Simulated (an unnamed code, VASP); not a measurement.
# SnS2: VASP beside the unnamed code, part 2 of 3

One calculation is typed for both programs; each brings its own data sets. How far apart do they land? The cell is taken from a series of runs on this material, whose earlier steps may have relaxed, scaled, displaced or heated it; both programs get it as it stands.

VASP 6.6.1 and the unnamed code.

So far: The structure; VASP: zone-centre phonons, PBE, pair 1.

## Step 3: unnamed code: zone-centre phonons, PBE, pair 1

Level of this step: the unnamed code beside VASP: Kohn-Sham DFT, plane waves, PBE (unnamed code).

The unnamed code runs on its PAW soft_1 files.

The same cell, functional and mesh now go to the unnamed code, which takes its cutoff from its data sets.

Contents of input.yaml:

```yaml
crystal:
  lattice:
    - [3.8865495146, 0.0, 0.0]
    - [-1.9432747573, 3.205572012, 0.0]
    - [0.0, 0.0, 29.504]
  atoms:
    - { symbol: Sn, position: [0.0, 0.0, 0.3389370933] }
    - { symbol: S, position: [0.3325414532, 0.6650829064, 0.3879704662] }
    - { symbol: S, position: [0.6674585468, 0.3349170936, 0.2899037204] }
  periodic: [true, true, false]
kpoints:
  mp_grid: { grid: [9, 9, 1] }
hamiltonian:
  xc: pbe
  pseudopotentials: { kind: paw, paw: { folder: soft_1 } }
scf:
  occupations: { method: fixed }
output:
  eigenvalues: true
phonons:
  method: dfpt
```

The run is started by

```
$ dft run input.yaml --threads 4 --pin off --max-ram 16384MiB --backend cpu --events-out ev --progress --plain --runs-dir out
```

Numbers of over 12 decimals in the logs are rounded to 6 here.

What it wrote:

```text
Warning: crystal.symmetry: narrowed to the stabiliser of the run's FFT grids — unitary ops 4 → 2. A phonons.method: dfpt run fills in the rows of the dynamical matrix that it does not solve by its symmetry operations, which is exact only for operations that map its FFT grids onto themselves: filled in by any other, the frequencies could depend on the order in which like atoms are typed, or, by more than the grids' own error, on where the crystal sits among the grids' points. Excluded: 2 operations. The run can therefore solve more perturbations, solve them on more k-points, or both, and cost more. [rest of the remark cut]
Engine: dft, aarch64-unknown-linux-gnu
Pseudopotentials: kind: paw
Pseudopotential: Sn, paw, valence charge 14, recommended cutoff 420 eV (normal), soft_1/Sn.paw
Pseudopotential: S, paw, valence charge 6, recommended cutoff 420 eV (normal), soft_1/S.paw
Functional definition: PBE
  parameter kappa = 0.804
  parameter beta = 0.066725
  exchange = pbe_x(kappa = kappa, mu = beta*pi^2/3)
  correlation = pbe_c(beta = beta)
Crystal: 3 atoms, lattice volume = 367.579 Å³
Basis set: ecut = 420 eV, 7219 PW (Γ), exchange–correlation on 54×54×400 points (8 copies of the dense FFT grid, shifted against one another)
Bands: 17, of which v1, the nominal top of the filled ones, is band 13 counted from 1 (12 counted from 0)
Symmetry: 4 space group operations
k-points: 25 of 81 (irreducible under 2 space group operations, time reversal used)
Non-local potential: Sn, projectors of the file, l = 0: 2, l = 1: 2, l = 2: 2, l = 3: 1
Non-local potential: S, projectors of the file, l = 0: 2, l = 1: 2, l = 2: 1
PAW form: soft (Blöchl's): semilocal exchange-correlation on the pseudo side does not see the compensation charge
PAW one-centre angular grid: Sn, 590 points (default); XC on 64 Gauss nodes
PAW one-centre angular grid: S, 110 points (default); XC on 64 Gauss nodes
Initial density: superposition of atomic densities (neutral atoms: chi_scale 0, normalization atom)
Initial wavefunctions: pseudopotential atomic-orbital guess
Functional: x = pbe(κ = 0.804, μ = 0.219515), c = pbe(β = 0.066725)
SCF iter   1: F=—  HF=-7830.051654 eV  |F-HF|=—  |Δ(HF+E_count)|=         —  Δρ=1.76e-2  dr2=1.91e0  ethr=3.10e-3  ⟨swp⟩=7.5  Hψ=2638  notcnv=0  defer=46
preconditioner: auto → none  [insulator: Δε(μ)=1.938 eV  Ē_g=15.399 eV  n_scr=16 (ndim 8)  ℏωp=9.9 eV  f_vac=0.766  ε∞_Penn≈1.4]
SCF iter   2: F=—  HF=-7829.590113 eV  |F-HF|=—  |Δ(HF+E_count)|=   4.62e-1  Δρ=8.46e-3  dr2=4.02e-1  ethr=3.10e-3  ⟨swp⟩=5.2  Hψ=1436  notcnv=0  defer=46
SCF iter   3: F=—  HF=-7829.502734 eV  |F-HF|=—  |Δ(HF+E_count)|=   8.74e-2  Δρ=4.16e-3  dr2=5.52e-2  ethr=1.55e-3  ⟨swp⟩=4.7  Hψ=1017  notcnv=0  defer=49
SCF iter   4: F=—  HF=-7829.499620 eV  |F-HF|=—  |Δ(HF+E_count)|=   3.11e-3  Δρ=1.57e-3  dr2=6.83e-3  ethr=2.12e-4  ⟨swp⟩=3.8  Hψ=908  notcnv=0  defer=50
SCF iter   5: F=—  HF=-7829.499525 eV  |F-HF|=—  |Δ(HF+E_count)|=   9.42e-5  Δρ=2.43e-4  dr2=1.52e-4  ethr=2.63e-5  ⟨swp⟩=3.8  Hψ=815  notcnv=0  defer=50
SCF iter   6: F=—  HF=-7829.499619 eV  |F-HF|=—  |Δ(HF+E_count)|=   9.30e-5  Δρ=5.85e-5  dr2=1.02e-5  ethr=5.85e-7  ⟨swp⟩=3.0  Hψ=974  notcnv=0  defer=50
SCF iter   7: F=—  HF=-7829.499621 eV  |F-HF|=—  |Δ(HF+E_count)|=   2.62e-6  Δρ=3.18e-5  dr2=3.82e-6  ethr=3.91e-8  ⟨swp⟩=3.0  Hψ=924  notcnv=0  defer=50
SCF iter   8: F=—  HF=-7829.499621 eV  |F-HF|=—  |Δ(HF+E_count)|=   5.64e-7  Δρ=1.33e-5  dr2=5.74e-7  ethr=1.47e-8  ⟨swp⟩=2.5  Hψ=784  notcnv=0  defer=50
SCF iter   9: F=—  HF=-7829.499603 eV  |F-HF|=—  |Δ(HF+E_count)|=   1.81e-5  Δρ=3.14e-6  dr2=3.09e-8  ethr=2.21e-9  ⟨swp⟩=2.5  Hψ=836  notcnv=0  defer=50
SCF iter  10: F=—  HF=-7829.499602 eV  |F-HF|=—  |Δ(HF+E_count)|=   1.78e-8  Δρ=5.68e-7  dr2=9.70e-10  ethr=1.19e-10  ⟨swp⟩=3.1  Hψ=972  notcnv=0  defer=50
SCF iter  11: F=—  HF=-7829.499602 eV  |F-HF|=—  |Δ(HF+E_count)|=  5.01e-10  Δρ=2.44e-7  dr2=1.84e-10  ethr=1.00e-12  ⟨swp⟩=26.1  Hψ=5441  notcnv=0
SCF iter  12: F=-7829.499602 eV  HF=-7829.499602 eV  |F-HF|=7.28e-12  |Δ(HF+E_count)|=  9.00e-11  Δρ=2.87e-8  dr2=1.14e-11  ethr=1.00e-12  ⟨swp⟩=9.6  Hψ=2627  notcnv=0
SCF 1 converged in 12 iterations: F = -7829.499602 eV  dr2 = 1.14e-11
  greatest PAW one-centre occupation: 0.993 electrons in one spin orbital (limit 2), on the Sn atom at site 0 (counted from 0), in its partial waves of l = 2
DFPT response loops at Γ: preconditioner auto → none (the input reference at scf.mixing.eps_inf says where Resta's filter doesn't serve); β = 0.50; Broyden in place of MSR1
SCF converged after 12 iterations
Free energy (F): -7829.499602 eV
Harris-Foulkes:  -7829.499602 eV  (|F-HF|=7.28e-12)
Internal energy: -7829.499602 eV  (E = F + TS)
E sigma→0 (E₀):  -7829.499602 eV
Fermi energy:    -6.930886 eV
--- Per-component energies (eV) ---
  E_band       = -459.086725
  E_kinetic    = 376.314921
  E_local      = -31263.979835  (includes V_loc(G=0)·N_el)
  E_nonlocal   = 213.946855
  E_hartree    = 15401.635849
  E_xc         = -301.130827
  E_vxc        = -242.429014  (∫ρ·V_xc dr)
  E_paw        = -5588.855198  (= ΣΔE_a)
  E_vpaw       = -346.211337  (= ΣTr[D̂ρ^β])
  E_aug_tail   = 0.000296  (compensation charges beyond the density's cutoff)
  E_ewald      = 13332.568337
  E_smearing   = -0.000000  (= −TS)
  E_closure    = -0.000000  (closes the sum)
  Σ components = -7829.499602   (vs F -7829.499602, Δ=0.00e0)
--- Band table (eV; the first three rows and the last of 25) ---
  k-point 0: bands = [... 9 lower, -7.5271, -7.2453, -7.2187, -7.0494, -4.9169, -3.4180, -1.9667, -1.3886]
  k-point 1: bands = [... 9 lower, -7.9360, -7.5726, -7.2878, -7.0835, -4.4727, -2.9582, -1.6560, -1.4599]
  k-point 2: bands = [... 9 lower, -8.5427, -8.2281, -7.2748, -7.0979, -4.4880, -2.4712, -1.0261, -0.7184]
  k-point 24: bands = [... 9 lower, -9.6074, -8.7547, -7.7227, -6.9672, -4.1539, -1.0484, -0.4362, -0.2635]
--- Phonons (Γ-DFPT): 9 representative perturbations + reference, on 25 of 81 k-points (Σ response iterations 40) ---
  ASR residual: 3.898e-5 → 0.000e0 eV/Å²; symmetrization residual: 4.669e-6 eV/Å²
  The last average, over the group as it would stand without the narrowing to the FFT grids, took up to 1.893e-6 eV/Å² of the zone centre's force constants
  ASR residual per site (eV/Å²): 3.90e-5 3.72e-5 3.63e-5
  Γ frequencies (cm⁻¹): 0.00 0.00 0.00 162.75 181.20 189.63 197.54 280.08 327.65
  non-analytic LO–TO correction: not included (Born effective charges unavailable; polar crystals: no LO–TO splitting at Γ)
```

The job ended after 37 s (4 threads of Arm Neoverse V2, shared host; peak memory 1 GiB).

## Step 4: Side by side

Known differences besides the potentials themselves: fixed occupations in the unnamed code, narrow Gaussian smearing in VASP; the unnamed code cuts the interaction across the vacuum, VASP repeats the sheet with a dipole correction (LDIPOL); the cutoff is 420 eV in the unnamed code and 500 eV in VASP. Total energies have different zeros and are not compared.

Both answers:

```csv
quantity,unnamed code,VASP,difference
frequency 1 of the sorted lists (cm⁻¹),0.0,-54.8,+54.8
```

That frequency is where the two lists differ most. Here are all the zone-centre modes by rising frequency (cm⁻¹; imaginary ones negative). Three are rigid translations and should lie at zero:

```csv
program,modes
unnamed code,"0.0, 0.0, 0.0, 162.8, 181.2, 189.6, 197.5, 280.1, 327.6"
VASP,"-54.8, -0.1, 0.0, 161.6, 180.7, 188.6, 196.8, 280.9, 345.8"
```

Not compared: the zone-centre modes one by one (VASP has an acoustic mode far from zero). Where the cell holds vacuum, a pressure given here is an average over it and none of the material.

## Step 5: unnamed code: zone-centre phonons, PBE, pair 2

Second derivatives magnify differences that forces hide, and they need a tight electronic threshold.

The cell is taken from a series of runs on this material, whose earlier steps may have relaxed, scaled, displaced or heated it; both programs get it as it stands.

input.yaml, the sections that differ from step 3:

```yaml
crystal:
  lattice:
    - [3.7014757281, 0.0, 0.0]
    - [-1.8507378641, 3.3658506125, 0.0]
    - [0.0, 0.0, 29.504]
  atoms:
    - { symbol: Sn, position: [0.0, 0.0, 0.3389370933] }
    - { symbol: S, position: [0.3346967352, 0.6693934705, 0.3879728916] }
    - { symbol: S, position: [0.6653032648, 0.3306065295, 0.289901295] }
  periodic: [true, true, false]
# kpoints, hamiltonian, scf, output, phonons: as in step 3
```

What it wrote:

```text
[...]
Crystal: 3 atoms, lattice volume = 367.579 Å³
Basis set: ecut = 420 eV, 7223 PW (Γ), exchange–correlation on 54×54×400 points (8 copies of the dense FFT grid, shifted against one another)
Bands: 17, of which v1, the nominal top of the filled ones, is band 13 counted from 1 (12 counted from 0)
Symmetry: 4 space group operations
[...]
k-point 2: bands = [... 9 lower, -8.3017, -8.2054, -7.2306, -6.8740, -4.3556, -2.1033, -1.2199, -0.6545]
  k-point 24: bands = [... 9 lower, -9.7268, -8.5441, -7.6703, -7.0436, -4.4881, -1.4925, -0.5938, -0.4343]
[...]
ASR residual: 1.229e-4 → 0.000e0 eV/Å²; symmetrization residual: 9.103e-6 eV/Å²
[...]
ASR residual per site (eV/Å²): 1.23e-4 2.50e-5 2.38e-5
  Γ frequencies (cm⁻¹): 0.00 0.00 0.00 161.95 181.53 189.09 198.92 280.04 327.30
[...]
[key lines of the parts left out:]
SCF converged after 11 iterations
Free energy (F): -7829.498285 eV
Fermi energy:    -6.874016 eV
```

Wall time 36 s (4 threads of Arm Neoverse V2, shared host); peak memory 1 GiB.

## Step 6: VASP: zone-centre phonons, PBE, pair 2

The same cell, functional and mesh now go to VASP, with its own data sets.

Contents of INCAR:

```
SYSTEM = SnS2
PREC = Accurate
ENCUT = 500
EDIFF = 1E-08
NELM = 120
ISMEAR = 0
SIGMA = 0.01
LREAL = .FALSE.
ALGO = Normal
GGA = PE
NBANDS = 19
LORBIT = 11
LWAVE = .FALSE.
LCHARG = .FALSE.
ISIF = 2
LDIPOL = .TRUE.
IDIPOL = 3
DIPOL = 0.5 0.5 0.339
LVHAR = .TRUE.
IBRION = 8
LASPH = .TRUE.
GGA_COMPAT = .FALSE.
EFERMI = MIDGAP
NELMDL = -8
KPAR = 2
```

Contents of POSCAR:

```
SnS2
1.0
    3.7014757281      0.0000000000      0.0000000000
   -1.8507378641      3.3658506125      0.0000000000
    0.0000000000      0.0000000000     29.5040000000
Sn S
1 2
Direct
    0.0000000000      0.0000000000      0.3389370933
    0.3346967352      0.6693934705      0.3879728916
    0.6653032648      0.3306065295      0.2899012950
```

Contents of KPOINTS:

```
Automatic mesh
0
Gamma
9 9 1
0 0 0
```

Potentials, in the order of the species: Sn_d and S (PBE family, release 64).

The run is started by

```
$ mpirun -np 2 vasp_std
```

What it wrote:

```text
[... set-up lines as in an earlier step ...]
 entering main loop
       N       E                     dE             d eps       ncg     rms          rms(c)
DAV:   1     0.180434145966E+03    0.18043E+03   -0.10443E+04  1142   0.998E+02
DAV:   2     0.953347377929E+01   -0.17090E+03   -0.16667E+03  1306   0.218E+02
DAV:   3    -0.129642011447E+02   -0.22498E+02   -0.22421E+02  1202   0.913E+01
DAV:   4    -0.136919192354E+02   -0.72772E+00   -0.72685E+00  1461   0.199E+01
[...]
DAV:  27    -0.131547370551E+02   -0.26354E-07    0.21299E-10   998   0.396E-05    0.274E-05
DAV:  28    -0.131547370720E+02   -0.16866E-07    0.20596E-10   997   0.359E-05    0.166E-05
DAV:  29    -0.131547370767E+02   -0.47276E-08    0.27390E-10   926   0.249E-05
   1 F= -.13154737E+02 E0= -.13154737E+02  d E =0.000000E+00
 Linear response reoptimize wavefunctions to high precision
DAV:   1    -0.131547370790E+02   -0.22837E-08    0.27470E-10  1035   0.142E-05
DAV:   2    -0.131547370790E+02    0.90949E-11    0.28804E-10   745   0.451E-06
 Linear response DOF=           6
 Linear response progress:
[...]
RMM:  14    -0.102901371485E+00   -0.19803E-07    0.44599E-09  1903   0.412E-05    0.585E-06
RMM:  15    -0.102901356851E+00    0.14633E-07    0.88706E-08  1974   0.255E-05    0.226E-06
RMM:  16    -0.102901352610E+00    0.42412E-08   -0.10351E-08  1903   0.208E-05    0.854E-07
 first order change of Fermi-energy   0.74157E-01
 force on displaced ion       2 direction 2 :   0.000  -2.960   0.500
 Linear response progress:
  Degree of freedom:   6/  6
       N       E                     dE             d eps       ncg     rms          rms(c)
RMM:   1    -0.158081590223E+00   -0.15808E+00   -0.11173E-01  2279   0.205E+00
RMM:   2    -0.131425607888E+00    0.26656E-01   -0.11275E-02  1945   0.587E-01    0.214E-01
RMM:   3    -0.130110288567E+00    0.13153E-02   -0.26841E-03  1783   0.217E-01    0.107E-01
RMM:   4    -0.129980659982E+00    0.12963E-03   -0.34581E-04  1831   0.976E-02    0.426E-02
[...]
RMM:  17    -0.130450941975E+00    0.35098E-06    0.84747E-08  1954   0.790E-05    0.166E-05
RMM:  18    -0.130450803387E+00    0.13859E-06    0.42743E-08  1922   0.516E-05    0.379E-06
RMM:  19    -0.130450794372E+00    0.90150E-08    0.53891E-10  1891   0.385E-05    0.314E-06
 first order change of Fermi-energy  -0.40955E-01
 force on displaced ion       2 direction 3 :  -0.000   0.489 -10.120
 Linear response finished
```

OUTCAR, selected parts (step 6):

```text
  Total       -0.5902972     -2.3034392     -0.0357960      0.0000000      0.0063586     -0.0000000
  in kB       -2.5729459    -10.0400688     -0.1560251      0.0000000      0.0277156     -0.0000000
  external PRESSURE =      -4.2563466 kB  Pullay stress =       0.0000000 kB

 POSITION                                       TOTAL-FORCE (eV/Angst)
 -----------------------------------------------------------------------------------
      0.00000      0.00000     10.00000         0.000000      0.000000      0.000000
     -0.00000      2.25308     11.44675        -0.000000      0.002483     -0.004151
      1.85074      1.11277      8.55325         0.000000     -0.002483      0.004151
 -----------------------------------------------------------------------------------
    total drift:                               -0.000000     -0.000001      0.000065

[... 1 part as in an earlier step ...]

[... 1 further part left out ...]
```

## Step 7: Comparison

Both answers:

```csv
quantity,unnamed code,VASP,difference
frequency 1 of the sorted lists (cm⁻¹),0.0,-54.7,+54.7
```

That frequency is where the two lists differ most. Here are all the zone-centre modes by rising frequency (cm⁻¹; imaginary ones negative). Three are rigid translations and should lie at zero:

```csv
program,modes
unnamed code,"0.0, 0.0, 0.0, 161.9, 181.5, 189.1, 198.9, 280.0, 327.3"
VASP,"-54.7, -0.3, -0.2, 161.4, 180.8, 187.5, 197.3, 280.8, 345.7"
```

Not compared: the zone-centre modes one by one (VASP has an acoustic mode far from zero). Where the cell holds vacuum, a pressure given here is an average over it and none of the material.

## Rerun: the dipole correction in a response run

The input of VASP's phonon run in step 6 combines linear response (IBRION = 8) with the dipole correction (LDIPOL). VASP doesn't warn of that, but in this version the combination can spoil the modes that move atoms along the normal. The modes show it: a free slab can be moved in any direction at no cost, so three of them must be zero, yet only two lie within 10 cm⁻¹ of zero.

The rerun leaves the dipole correction out. Changes to INCAR:

```diff
-LDIPOL = .TRUE.
-IDIPOL = 3
-DIPOL = 0.5 0.5 0.339
-LVHAR = .TRUE.
-KPAR = 2
+KPAR = 8
```

KPAR shares the k points among the ranks. The runs side by side:

| run | LDIPOL |
| --- | --- |
| first run | on |
| rerun | off |
| finite displacements | on |

The modes in cm⁻¹, with imaginary ones negative and each column sorted, so that a row need not be the same vibration throughout:

| no. | first run | rerun | finite displacements | unnamed code, unchanged |
| --- | --- | --- | --- | --- |
| 1 | -54.7 | -0.3 | -0.3 | 0.0 |
| 2 | -0.3 | -0.2 | -0.1 | 0.0 |
| 3 | -0.2 | -0.2 | -0.1 | 0.0 |
| 4 | 161.4 | 160.8 | 160.6 | 161.9 |
| 5 | 180.8 | 180.8 | 180.7 | 181.5 |
| 6 | 187.5 | 187.5 | 187.7 | 189.1 |
| 7 | 197.3 | 197.3 | 197.2 | 198.9 |
| 8 | 280.8 | 280.5 | 280.4 | 280.0 |
| 9 | 345.7 | 327.9 | 328.5 | 327.3 |

Finite displacements (IBRION = 6) are an independent check, and do work with the dipole correction. Row by row, the rerun and that check differ by at most 0.6 cm⁻¹. The first run was on 2 MPI ranks of Intel Xeon at 2.80GHz (Skylake/Cascade Lake), shared host. The new runs used another build of VASP 6.6.1, on 8 MPI ranks of AMD EPYC (Zen 4) in a virtual machine, shared host.

Other runs of this study shared this setting, and were rerun too (modes are numbered from the lowest):

| run | quantity | first | rerun |
| --- | --- | --- | --- |
| PBE phonon run, first cell vector 3.887 Å | mode 1 (cm⁻¹) | -54.8 | -0.1 |
|  | mode 9 (cm⁻¹) | 345.8 | 328.1 |

Row by row, the first run and the rerun differ most at no. 1 (-54.7 against -0.3 cm⁻¹) and no. 9 (345.7 against 327.9 cm⁻¹). Row by row, the rerun and the unnamed code differ by at most 1.7 cm⁻¹. These values supersede the first ones. Other numbers and conclusions above still rest on the first settings, and may be off too.

(Part 2 of 3 ends here.)

[Lines on the potential files, build, host, timing and source positions are cut from VASP's logs without a mark.]

[Logs are printed without paths, hosts, clocks, repeated set-up lines and the standing remarks that a program may print on its own settings, such as how far it seeks lower states.]

[Hosts, paths, dates, database ids (printed as entryN), source tags and the programs' standing remarks are cut or masked in the printed files.]

[VASP runs that did not converge can be left out without a line of their own.]
